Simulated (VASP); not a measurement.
# Vacuum and the quasiparticle gap of a sheet of MoTe2 monolayer, part 4 of 5

How does the G0W0 gap of a single sheet of MoTe2 monolayer depend on the vacuum between its repeats?

VASP 6.6.1, plane waves and PAW; the level of theory is named at each step.

So far, quasiparticle gap on the mesh (eV): step 5 (G0W0, box 12 Å, bands in the sums 256) 1.68. Also gap on the k-mesh (eV): step 4 (empty bands, box 12 Å) 1.09.

### 8. G0W0, box 13.5 Å, bands in the sums 288, height 13.5

This step: G0W0 on PBE, no spin polarisation; plane waves and PAW (Mo_sv_GW, Te_GW) (VASP 6.6.1).

G0W0 in the taller cell, at the same response cutoff, frequencies and mesh.

The input, INCAR:

```
SYSTEM = Te2Mo
PREC = Accurate
ENCUT = 370
ISMEAR = 0
SIGMA = 0.01
LREAL = .FALSE.
GGA = PE
NBANDS = 288
LASPH = .TRUE.
ALGO = EVGW0
NELMGW = 1
ENCUTGW = 90
NOMEGA = 48
PRECFOCK = Fast
NBANDSGW = 24
LWAVE = .FALSE.
LCHARG = .FALSE.
```

The input, POSCAR:

```
Te2Mo
1.0
    3.5500000000      0.0000000000      0.0000000000
   -1.7750000000      3.0743901834      0.0000000000
    0.0000000000      0.0000000000     13.5000000000
Mo Te
1 2
Direct
    0.3333333333      0.6666666667      0.5000000000
    0.6666666667      0.3333333333      0.6341125308
    0.6666666667      0.3333333333      0.3658874692
```

The input, KPOINTS:

```
Automatic mesh
0
Gamma
9 9 1
0 0 0
```

Potentials, in the order of the species: Mo_sv_GW and Te_GW (PBE family, release 64).

Command:

```console
> mpirun -np 8 vasp_std
```

The program printed:

```text
[banner, memory and clock lines left out]
running    8 mpi-ranks, on    1 nodes
[...]
[... a notice as in an earlier step ...]

 [... a notice as in an earlier step ...]

 LDA part: xc-table for (Slater+PW92), standard interpolation
 found WAVECAR, reading the header
 POSCAR, INCAR and KPOINTS ok, starting setup
[...]
reading WAVECAR
 the WAVECAR file was read successfully
 initial charge from wavefunction
 available memory per node:     69.84 GB, setting MAXMEM to     71516

 The Fermi energy was updated, please check that it is located mid-gap
 values below the HOMO (VB) or above the LUMO (CB) will cause erroneous energies
 E-fermi :   2.2051

 calculate exact exchange contribution
 the WAVEDER file was read successfully
 [... a notice as in an earlier step ...]

energies w=
    0.000    0.000    0.883    0.000    1.762    0.000    2.634    0.000
    3.497    0.000    4.348    0.000    5.186    0.000    6.009    0.000
    6.817    0.000    7.610    0.000    8.390    0.000    9.157    0.000
[...]
total number of BLAS operations       6045.59 Gflops
NQ=   8    0.3333    0.1111    0.0000,
|.........|.........|.........|.........|.........|.........|.........|.........
[... 13 lines left out ...]
 total number of BLAS operations      10184.03 Gflops
NQ=  12    0.3333    0.3333    0.0000,
|.........|.........|.........|.........|.........|.........|.........|.........
 performed      16386000 updates of chi_q(r,r)
 total number of BLAS operations      10842.92 Gflops
 resolving degeneracies of screened two electron integrals

 calculate QP shifts <psi_nk| G(iteration)W_0 |psi_nk>: iteration 1
 entering main loop
```

Elapsed: 8.3 min, on 8 MPI ranks of Intel Xeon Platinum 8259CL at 2.50GHz (Skylake/Cascade Lake), shared host; peak memory 3.5 GiB; 61 min of CPU time.

Parts of OUTCAR (step 8):

```text
 QP shifts <psi_nk| G(iteration)W_0 |psi_nk>: iteration 1
 for sc-GW calculations column KS-energies equals QP-energies in previous step
 and V_xc(KS)=  KS-energies - (<T + V_ion + V_H > + <T+V_H+V_ion>^1  + <V_x>^1)
 k-point   1 :       0.0000    0.0000    0.0000
  band No.  KS-energies  QP-energies   sigma(KS)   V_xc(KS)     V^pw_x(r,r')   Z            occupation Imag(sigma)
    ...
     10       0.0271      -0.0879     -14.9360     -14.7796     -16.5512       0.7353       2.0000       0.3632
     11       0.7923       0.7889     -15.6221     -15.6175     -16.4865       0.7411       2.0000       0.2280
     12       0.7923       0.7889     -15.6221     -15.6175     -16.4865       0.7411       2.0000       0.2280
     13       1.1929       1.1072     -14.5745     -14.4588     -15.2586       0.7403       2.0000       0.2170
     14       4.7135       5.2575     -11.9901     -12.7000      -8.5223       0.7663       0.0000      -0.3518
     15       4.7135       5.2575     -11.9901     -12.7000      -8.5223       0.7663       0.0000      -0.3518
     16       4.9854       5.5520     -12.3318     -13.0731      -8.5618       0.7643       0.0000      -0.4436
     17       4.9854       5.5520     -12.3318     -13.0731      -8.5618       0.7643       0.0000      -0.4436
    ...

[... 1 part as in an earlier step ...]

[... 2 further parts left out ...]
[key lines of the parts left out:]
E-fermi :   2.2051
```

The gap is now 1.719 eV, +36 meV against the lowest cell. Of the change against the lowest cell, +0 meV is already in the starting gap. The sheet keeps a typed, unrelaxed lattice constant, and the Coulomb interaction between its repeats isn't cut. Spin-orbit coupling is left out. VASP warns that the automatic setting of its frequency mesh failed and advises more k points, so the value is in doubt.

### 9. Ground state with more vacuum, box 15 Å, height 15

This step: PBE, no spin polarisation; plane waves and PAW (Mo_sv_GW, Te_GW) (VASP 6.6.1).

The cell is made 15 Å high around the same sheet, and the chain is run again; the band count grows with the volume, so that the sums reach the same energy.

The input, INCAR:

```
SYSTEM = Te2Mo
PREC = Accurate
ENCUT = 370
EDIFF = 1E-08
NELM = 100
ISMEAR = 0
SIGMA = 0.01
LREAL = .FALSE.
ALGO = Normal
GGA = PE
NBANDS = 19
LASPH = .TRUE.
LORBIT = 11
LWAVE = .TRUE.
LCHARG = .FALSE.
KPAR = 8
```

The input, POSCAR:

```
Te2Mo
1.0
    3.5500000000      0.0000000000      0.0000000000
   -1.7750000000      3.0743901834      0.0000000000
    0.0000000000      0.0000000000     15.0000000000
Mo Te
1 2
Direct
    0.3333333333      0.6666666667      0.5000000000
    0.6666666667      0.3333333333      0.6207012777
    0.6666666667      0.3333333333      0.3792987223
```

KPOINTS is that of step 8.

Command:

```console
> mpirun -np 8 vasp_std
```

The program printed:

```text
[... set-up lines as in an earlier step ...]
 entering main loop
       N       E                     dE             d eps       ncg     rms          rms(c)
DAV:   1     0.156128508225E+03    0.15613E+03   -0.10887E+04   592   0.859E+02
DAV:   2    -0.472831402796E+01   -0.16086E+03   -0.15654E+03   688   0.292E+02
DAV:   3    -0.204738836673E+02   -0.15746E+02   -0.15581E+02   720   0.892E+01
DAV:   4    -0.211550949749E+02   -0.68121E+00   -0.67568E+00   768   0.223E+01
[...]
DAV:  19    -0.188195240638E+02   -0.21242E-06   -0.29190E-08   632   0.817E-04    0.570E-05
DAV:  20    -0.188195240918E+02   -0.27936E-07   -0.35234E-09   419   0.368E-04    0.302E-05
DAV:  21    -0.188195240989E+02   -0.70991E-08   -0.60295E-10   396   0.192E-04
   1 F= -.18819524E+02 E0= -.18819524E+02  d E =-.231200E-38
 writing wavefunctions
```

The job ended after 15 s (8 MPI ranks; peak memory 2 GiB; 1.9 min of CPU time).

From OUTCAR (step 9):

```text
  Total       -0.0742983     -0.0742983     -0.1597321      0.0000000      0.0000000      0.0000000
  in kB       -0.7271283     -0.7271283     -1.5632346      0.0000000      0.0000000      0.0000000
  external PRESSURE =      -1.0058304 kB  Pullay stress =       0.0000000 kB

 POSITION                                       TOTAL-FORCE (eV/Angst)
 -----------------------------------------------------------------------------------
     -0.00000      2.04959      7.50000        -0.000000      0.000000      0.000000
      1.77500      1.02480      9.31052         0.000000     -0.000000     -0.020403
      1.77500      1.02480      5.68948         0.000000     -0.000000      0.020403
 -----------------------------------------------------------------------------------
    total drift:                                0.000001     -0.000001     -0.000000

  FREE ENERGIE OF THE ION-ELECTRON SYSTEM (eV)
  ---------------------------------------------------
  free  energy   TOTEN  =       -18.8195240989 eV

  energy  without entropy=      -18.8195240989  energy(sigma->0) =      -18.81952410

[... 1 part as in an earlier step ...]

[... 2 further parts left out ...]
[key lines of the parts left out:]
E-fermi :   1.0963
```

### 10. Empty bands, box 15 Å, height 15

The empty bands are made again, for the run that follows.

The input, INCAR:

```
SYSTEM = Te2Mo
PREC = Accurate
ENCUT = 370
ISMEAR = 0
SIGMA = 0.01
LREAL = .FALSE.
GGA = PE
NBANDS = 320
LASPH = .TRUE.
ALGO = Exact
NELM = 1
LWAVE = .TRUE.
LCHARG = .FALSE.
LOPTICS = .TRUE.
NEDOS = 1000
CSHIFT = 0.1
```

POSCAR is that of step 9.

KPOINTS is that of step 9.

Command:

```console
> mpirun -np 8 vasp_std
```

The program printed:

```text
[banner, memory and clock lines left out]
running    8 mpi-ranks, on    1 nodes
[...]
[... a notice as in an earlier step ...]

 LDA part: xc-table for (Slater+PW92), standard interpolation
 found WAVECAR, reading the header
  number of bands has changed, file:    19 present:   320
  trying to continue reading WAVECAR, but it might fail
 POSCAR, INCAR and KPOINTS ok, starting setup
[...]
reading WAVECAR
 random initialization beyond band           19
 the WAVECAR file was read successfully
 initial charge from wavefunction
 entering main loop
       N       E                     dE             d eps       ncg     rms          rms(c)
DIA:   1    -0.188195241004E+02   -0.18820E+02    0.00000E+00     0   0.000E+00
   1 F= -.18819524E+02 E0= -.18819524E+02  d E =-.348627E-22
 writing wavefunctions
 optical routines
 imaginary and real dielectric function
 recalculating local potential from charge density
 direction            1
 direction            2
 direction            3
```

It took 66 s on 8 MPI ranks; peak memory 3.5 GiB; 8.6 min of CPU time.

Parts of OUTCAR (step 10):

```text
  Total       -0.0740711     -0.0740711     -0.1593542      0.0000000     -0.0000000      0.0000000
  in kB       -0.7249046     -0.7249046     -1.5595367      0.0000000     -0.0000000      0.0000000
  external PRESSURE =      -1.0031153 kB  Pullay stress =       0.0000000 kB

 POSITION                                       TOTAL-FORCE (eV/Angst)
 -----------------------------------------------------------------------------------
     -0.00000      2.04959      7.50000        -0.000000     -0.000000      0.000000
      1.77500      1.02480      9.31052         0.000000     -0.000000     -0.020420
      1.77500      1.02480      5.68948         0.000000      0.000000      0.020420
 -----------------------------------------------------------------------------------
    total drift:                                0.000001     -0.000001     -0.000000

  FREE ENERGIE OF THE ION-ELECTRON SYSTEM (eV)
  ---------------------------------------------------
  free  energy   TOTEN  =       -18.8195241004 eV

  energy  without entropy=      -18.8195241004  energy(sigma->0) =      -18.81952410

[... 1 part as in an earlier step ...]

[... 2 further parts left out ...]
[key lines of the parts left out:]
E-fermi :   1.0722
```

WAVECAR now holds 320 bands for 26 electrons.

### 11. G0W0, box 15 Å, bands in the sums 320, height 15

This step: G0W0 on PBE, no spin polarisation; plane waves and PAW (Mo_sv_GW, Te_GW) (VASP 6.6.1).

The input, INCAR:

```
SYSTEM = Te2Mo
PREC = Accurate
ENCUT = 370
ISMEAR = 0
SIGMA = 0.01
LREAL = .FALSE.
GGA = PE
NBANDS = 320
LASPH = .TRUE.
ALGO = EVGW0
NELMGW = 1
ENCUTGW = 90
NOMEGA = 48
PRECFOCK = Fast
NBANDSGW = 24
LWAVE = .FALSE.
LCHARG = .FALSE.
```

POSCAR is that of step 10.

KPOINTS is that of step 10.

Command:

```console
> mpirun -np 8 vasp_std
```

The program printed:

```text
[banner, memory and clock lines left out]
running    8 mpi-ranks, on    1 nodes
[...]
[... a notice as in an earlier step ...]

 [... a notice as in an earlier step ...]

 LDA part: xc-table for (Slater+PW92), standard interpolation
 found WAVECAR, reading the header
 POSCAR, INCAR and KPOINTS ok, starting setup
[...]
reading WAVECAR
 the WAVECAR file was read successfully
 initial charge from wavefunction
 available memory per node:     70.32 GB, setting MAXMEM to     72004

 The Fermi energy was updated, please check that it is located mid-gap
 values below the HOMO (VB) or above the LUMO (CB) will cause erroneous energies
 E-fermi :   1.5518

 calculate exact exchange contribution
 the WAVEDER file was read successfully
 [... a notice as in an earlier step ...]

energies w=
    0.000    0.000    0.883    0.000    1.763    0.000    2.635    0.000
    3.499    0.000    4.350    0.000    5.188    0.000    6.012    0.000
    6.820    0.000    7.614    0.000    8.394    0.000    9.161    0.000
[...]
total number of BLAS operations       8251.90 Gflops
NQ=   8    0.3333    0.1111    0.0000,
|.........|.........|.........|.........|.........|.........|.........|.........
 performed      12124000 updates of chi_q(r,r)
 total number of BLAS operations       9810.46 Gflops
NQ=   9    0.4444    0.1111    0.0000,
|.........|.........|.........|.........|.........|.........|.........|.........
 performed      13738000 updates of chi_q(r,r)
 total number of BLAS operations      11182.88 Gflops
NQ=  10    0.2222    0.2222    0.0000,
|.........|.........|.........|.........|.........|.........|.........|.........
 performed      15352000 updates of chi_q(r,r)
 total number of BLAS operations      12497.00 Gflops
NQ=  11    0.3333    0.2222    0.0000,
|.........|.........|.........|.........|.........|.........|.........|.........
 performed      17242000 updates of chi_q(r,r)
 total number of BLAS operations      14026.57 Gflops
NQ=  12    0.3333    0.3333    0.0000,
|.........|.........|.........|.........|.........|.........|.........|.........
 performed      18241000 updates of chi_q(r,r)
 total number of BLAS operations      14820.22 Gflops
 resolving degeneracies of screened two electron integrals

 calculate QP shifts <psi_nk| G(iteration)W_0 |psi_nk>: iteration 1
 entering main loop
```

Run time: 7.4 min. Hardware: 8 MPI ranks; peak memory 4 GiB; 59 min of CPU time.

Parts of OUTCAR (step 11):

```text
 QP shifts <psi_nk| G(iteration)W_0 |psi_nk>: iteration 1
 for sc-GW calculations column KS-energies equals QP-energies in previous step
 and V_xc(KS)=  KS-energies - (<T + V_ion + V_H > + <T+V_H+V_ion>^1  + <V_x>^1)
 k-point   1 :       0.0000    0.0000    0.0000
  band No.  KS-energies  QP-energies   sigma(KS)   V_xc(KS)     V^pw_x(r,r')   Z            occupation Imag(sigma)
    ...
     10      -0.6263      -0.7611     -14.9633     -14.7797     -16.5518       0.7342       2.0000       0.3663
     11       0.1389       0.1154     -15.6495     -15.6176     -16.4901       0.7398       2.0000       0.2315
     12       0.1389       0.1154     -15.6495     -15.6176     -16.4901       0.7398       2.0000       0.2315
     13       0.5403       0.4357     -14.6086     -14.4671     -15.2674       0.7390       2.0000       0.2199
     14       4.0601       4.6174     -11.9720     -12.7001      -8.5176       0.7654       0.0000      -0.3547
     15       4.0601       4.6174     -11.9720     -12.7001      -8.5176       0.7654       0.0000      -0.3547
     16       4.3320       4.9116     -12.3139     -13.0732      -8.5641       0.7633       0.0000      -0.4457
     17       4.3320       4.9116     -12.3139     -13.0732      -8.5641       0.7633       0.0000      -0.4457
    ...

[... 1 part as in an earlier step ...]

[... 2 further parts left out ...]
[key lines of the parts left out:]
E-fermi :   1.5518
```

The gap is now 1.751 eV, +68 meV against the lowest cell. Of the change against the lowest cell, +0 meV is already in the starting gap. The sheet keeps a typed, unrelaxed lattice constant, and the Coulomb interaction between its repeats isn't cut. Spin-orbit coupling is left out. VASP warns that the automatic setting of its frequency mesh failed and advises more k points, so the value is in doubt.

### 12. Ground state with more vacuum, box 19 Å, height 19

This step: PBE, no spin polarisation; plane waves and PAW (Mo_sv_GW, Te_GW) (VASP 6.6.1).

The cell is made 19 Å high around the same sheet, and the chain is run again; the band count grows with the volume, so that the sums reach the same energy.

The input, INCAR:

```
SYSTEM = Te2Mo
PREC = Accurate
ENCUT = 370
EDIFF = 1E-08
NELM = 100
ISMEAR = 0
SIGMA = 0.01
LREAL = .FALSE.
ALGO = Normal
GGA = PE
NBANDS = 19
LASPH = .TRUE.
LORBIT = 11
LWAVE = .TRUE.
LCHARG = .FALSE.
KPAR = 8
```

The input, POSCAR:

```
Te2Mo
1.0
    3.5500000000      0.0000000000      0.0000000000
   -1.7750000000      3.0743901834      0.0000000000
    0.0000000000      0.0000000000     19.0000000000
Mo Te
1 2
Direct
    0.3333333333      0.6666666667      0.5000000000
    0.6666666667      0.3333333333      0.5952904824
    0.6666666667      0.3333333333      0.4047095176
```

KPOINTS is that of step 11.

Command:

```console
> mpirun -np 8 vasp_std
```

The program printed:

```text
[... set-up lines as in an earlier step ...]
 entering main loop
       N       E                     dE             d eps       ncg     rms          rms(c)
DAV:   1     0.175477952908E+03    0.17548E+03   -0.10301E+04   592   0.824E+02
DAV:   2    -0.129036062623E+01   -0.17677E+03   -0.17359E+03   701   0.295E+02
DAV:   3    -0.202129494993E+02   -0.18923E+02   -0.18746E+02   696   0.952E+01
DAV:   4    -0.211475123408E+02   -0.93456E+00   -0.92798E+00   768   0.251E+01
[...]
DAV:  21    -0.188191000166E+02   -0.41065E-06   -0.16001E-08   580   0.602E-04    0.274E-05
DAV:  22    -0.188191001354E+02   -0.11877E-06   -0.36288E-09   456   0.267E-04    0.247E-05
DAV:  23    -0.188191001451E+02   -0.96607E-08   -0.39603E-10   384   0.138E-04
   1 F= -.18819100E+02 E0= -.18819100E+02  d E =-.265084E-28
 writing wavefunctions
```

Elapsed: 21 s, on 8 MPI ranks; peak memory 2.4 GiB.

OUTCAR, selected parts (step 12):

```text
  Total       -0.0747076     -0.0747076     -0.1596757      0.0000000     -0.0000000     -0.0000000
  in kB       -0.5772110     -0.5772110     -1.2336969      0.0000000     -0.0000000     -0.0000000
  external PRESSURE =      -0.7960396 kB  Pullay stress =       0.0000000 kB

 POSITION                                       TOTAL-FORCE (eV/Angst)
 -----------------------------------------------------------------------------------
     -0.00000      2.04959      9.50000        -0.000000      0.000000      0.000000
      1.77500      1.02480     11.31052         0.000000     -0.000000     -0.020388
      1.77500      1.02480      7.68948         0.000000     -0.000000      0.020388
 -----------------------------------------------------------------------------------
    total drift:                                0.000001     -0.000001     -0.000000

  FREE ENERGIE OF THE ION-ELECTRON SYSTEM (eV)
  ---------------------------------------------------
  free  energy   TOTEN  =       -18.8191001451 eV

  energy  without entropy=      -18.8191001451  energy(sigma->0) =      -18.81910015

[... 1 part as in an earlier step ...]

[... 2 further parts left out ...]
[key lines of the parts left out:]
E-fermi :  -0.1549
```

### Correction: the frequency grid was too coarse

The log of the run of step 11 holds a warning that should have been acted on:

```text
 -----------------------------------------------------------------------------
|                                                                             |
|           W    W    AA    RRRRR   N    N  II  N    N   GGGG   !!!           |
|           W    W   A  A   R    R  NN   N  II  NN   N  G    G  !!!           |
|           W    W  A    A  R    R  N N  N  II  N N  N  G       !!!           |
|           W WW W  AAAAAA  RRRRR   N  N N  II  N  N N  G  GGG   !            |
|           WW  WW  A    A  R   R   N   NN  II  N   NN  G    G                |
|           W    W  A    A  R    R  N    N  II  N    N   GGGG   !!!           |
|                                                                             |
|     Automatic setting of frequency mesh for GW failed. Frequency mesh       |
|     properly not suitable for determining QP energies. Consider             |
|     increasing number of kpoints.                                           |
|                                                                             |
 -----------------------------------------------------------------------------
```

NOMEGA = 48 has to cover frequencies up to 161 eV, and near 10 eV its points are 0.75 eV apart. Its first step, 0.88 eV, is too large beside a starting gap of 1.09 eV. The warning suggests more k points, but the grid itself can be refined on the same mesh. Unless CSHIFT is set, fewer frequencies also mean a wider broadening of the response, and a wide broadening shifts the quasiparticle levels.

The rerun takes more frequencies, sets the end of the grid's dense part (OMEGAMAX), and fixes CSHIFT so that grid and broadening can be tested one at a time. After a fresh ground state and empty bands, the GW step runs with these changes:

```diff
-NOMEGA = 48
+NOMEGA = 384
+MAXMEM = 1400
+OMEGAMAX = 30
+CSHIFT = 0.2
```

MAXMEM only caps each rank's memory. The series that tests it:

| run | NOMEGA | OMEGAMAX (eV) | CSHIFT (eV) | spacing near 10 eV (eV) | grid warning | gap (eV) | wall time |
| --- | --- | --- | --- | --- | --- | --- | --- |
| first run | 48 | default | default | 0.75 | yes | 1.751 | 7.4 min |
| the same again | 48 | default | default | 0.75 | yes | 1.751 | 5.2 min |
| test | 192 | 30 | 0.4 | 0.29 | no | 1.576 | 5.8 min |
| test | 192 | 30 | 0.2 | 0.29 | no | 1.560 | 5.9 min |
| rerun | 384 | 30 | 0.2 | 0.15 | no | 1.557 | 7.4 min |

Doubling the grid from 192 to 384 points moves the gap by 3 meV, and the warning is gone. Halving the broadening from 0.4 to 0.2 eV moves it by 16 meV. That leaves about 0.02 eV of doubt from the frequency integration. The first run was on 8 MPI ranks of Intel Xeon Platinum 8259CL at 2.50GHz (Skylake/Cascade Lake), shared host. The new runs used another build of VASP 6.6.1, on 16 MPI ranks of AMD EPYC (Zen 4) in a virtual machine, shared host.

Each of these GW runs was repeated in this way:

| run | first gap (eV) | rerun (eV) | change (eV) | NOMEGA | last doubling (eV) | wall time, on various hosts |
| --- | --- | --- | --- | --- | --- | --- |
| G0W0 on PBE, 256 bands, third cell vector 12.000 Å | 1.683 | 1.520 | -0.163 | 48 → 384 | -0.002 | 5.8 min (8 ranks) → 5.2 min (16 ranks) |
| G0W0 on PBE, 288 bands, third cell vector 13.500 Å (step 8) | 1.719 | 1.540 | -0.179 | 48 → 384 | -0.001 | 8.3 min (8 ranks) → 5.9 min (16 ranks) |
| G0W0 on PBE, 320 bands, third cell vector 15.000 Å (step 11) | 1.751 | 1.557 | -0.194 | 48 → 384 | -0.003 | 7.4 min (8 ranks) → 7.4 min (16 ranks) |

The coarse grids put every gap too high, by 0.16 to 0.19 eV. The reruns' values replace them. The error isn't the same in every run: differences between these gaps change by up to 0.03 eV, so comparisons between the runs should be read from the reruns too. Any other number above that rests on the quasiparticle levels is still that of the coarse grid. Convergence in the bands, the response cutoff and the k mesh is a separate matter, which this test doesn't settle.

[end of part 4 of 5]

[Lines on the potential files, build, host, timing and source positions are cut from VASP's logs without a mark.]

[Logs are printed without paths, hosts, clocks, repeated set-up lines and the standing remarks that a program may print on its own settings, such as how far it seeks lower states.]

[Hosts, paths, dates, database ids (printed as entryN), source tags and the programs' standing remarks are cut or masked in the printed files.]

[Pressures printed for these runs are not shown converged in the cutoff: they can be off by several GPa and have the wrong sign.]
